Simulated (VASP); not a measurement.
Ga3BiO4:

```xyz
8
Lattice="-2.1748 2.0742 6.3630 2.1728 -2.2382 6.4180 2.1886 2.2520 -6.4187" Properties=species:S:1:pos:R:3 pbc="T T T"
Ga    2.1796   -0.1005    3.1805
Ga   -0.0257    2.0623    3.1043
Ga   -0.0013   -0.1581   12.7537
Bi    2.1486    2.1923   -0.0632
O     1.0799    1.1267   -2.1053
O     3.2150    1.1173    2.1163
O     1.0723    1.0419    4.2405
O     1.0662    3.1708    1.9463
```

The cell was built by a generator and needn't be a form met in nature.

```yaml
Program: VASP 6.6.1
Task: relaxation of cell and atoms
Functional: PBE
Potentials_or_basis: VASP PAW PBE potentials, release 64 (Ga_d, Bi_d, O)
Cutoff: 520 eV
k_mesh: 7 × 7 × 7
Occupations: gaussian, width 0.15 eV
Spin: no spin polarisation
```

At the start: pressure -0.3 GPa; volume 15.07 Å³/atom.

How do energy, volume and symmetry change on relaxing?

Over 26 steps the energy falls by 25.6 meV/atom and the volume is 15.11 Å³/atom (+0.3 %); space group Cm (No. 8, to 0.05 Å).

The path:
```csv
step,energy change (eV),largest force (eV/Å),pressure (GPa),volume (Å³)
1,0.0000,1.7822,-0.27,120.56
2,-0.1079,1.1387,0.37,120.10
3,-0.1450,0.7262,-0.20,120.27
4,-0.1808,0.2678,0.58,119.91
5,-0.1825,0.3671,0.81,119.82
6,-0.1973,0.1709,-0.12,120.96
7,-0.1976,0.1750,-0.27,121.11
8,-0.2011,0.1210,-0.14,120.94
9,-0.2012,0.1342,-0.09,120.91
10,-0.2028,0.0587,0.02,120.70
11,-0.2028,0.0599,0.12,120.66
12,-0.2034,0.0391,-0.01,120.80
13,-0.2035,0.0454,-0.10,120.84
14,-0.2040,0.0308,0.02,120.77
15,-0.2041,0.0318,0.04,120.76
16,-0.2042,0.0380,0.08,120.72
17,-0.2043,0.0639,0.18,120.66
18,-0.2043,0.0435,0.11,120.70
19,-0.2043,0.0530,0.13,120.68
20,-0.2046,0.0403,0.12,120.72
21,-0.2046,0.0371,0.10,120.73
22,-0.2048,0.0351,0.14,120.76
23,-0.2049,0.0441,0.07,120.82
24,-0.2048,0.0437,0.05,120.79
25,-0.2049,0.0426,0.07,120.81
26,-0.2051,0.0291,-0.03,120.88
```

Final structure:
```xyz
8
Lattice="-2.1494 2.1437 6.3844 2.2064 -2.1904 6.4199 2.1498 2.1908 -6.4005" Properties=species:S:1:pos:R:3 pbc="T T T"
Ga    2.1706   -0.0235    3.1807
Ga   -0.0096    2.1418    3.1613
Ga    2.1671    2.1506    6.3635
Bi    2.1385    2.1727   -0.0260
O     1.0827    1.1187   -2.1507
O     3.2346    1.0844    2.1007
O     1.0474    1.0332    4.2502
O     1.1234    3.1857    2.0870
```

The PBE cell relaxation behind this (8 atoms in its input) took 24 min (wall time) on 8 MPI ranks of AMD EPYC 9R45 (Zen 5). Command: `mpirun -np 8 vasp_std > vasp.out`. The host was shared, so the time is rough.

A second look at the settings:

The output of the VASP run above holds a warning:

```
You have a (more or less) 'small supercell' and for smaller cells
it is recommended to use the reciprocal-space projection scheme!
The real-space optimization is not efficient for small cells and it
is also less accurate ...
Therefore, set LREAL=.FALSE. in the INCAR file.
```

LREAL = Auto evaluates the projectors on a real-space grid. That approximation is meant to save time in large cells, and LREAL = .FALSE. avoids its error.

So the calculation was run again with this line in the INCAR, all else as before:

```
LREAL = .FALSE.
```

The warning no longer appears.

|  | first run | second run |
| --- | --- | --- |
| relaxed volume per atom (Å³) | 15.11 | 15.10 |

Here the values hardly move, which could only be known by checking.

Both runs used VASP 6.6.1, the later one in a build with local bug fixes. The second took 90 min on one core of an Intel Xeon 6975P-C, on a shared host.
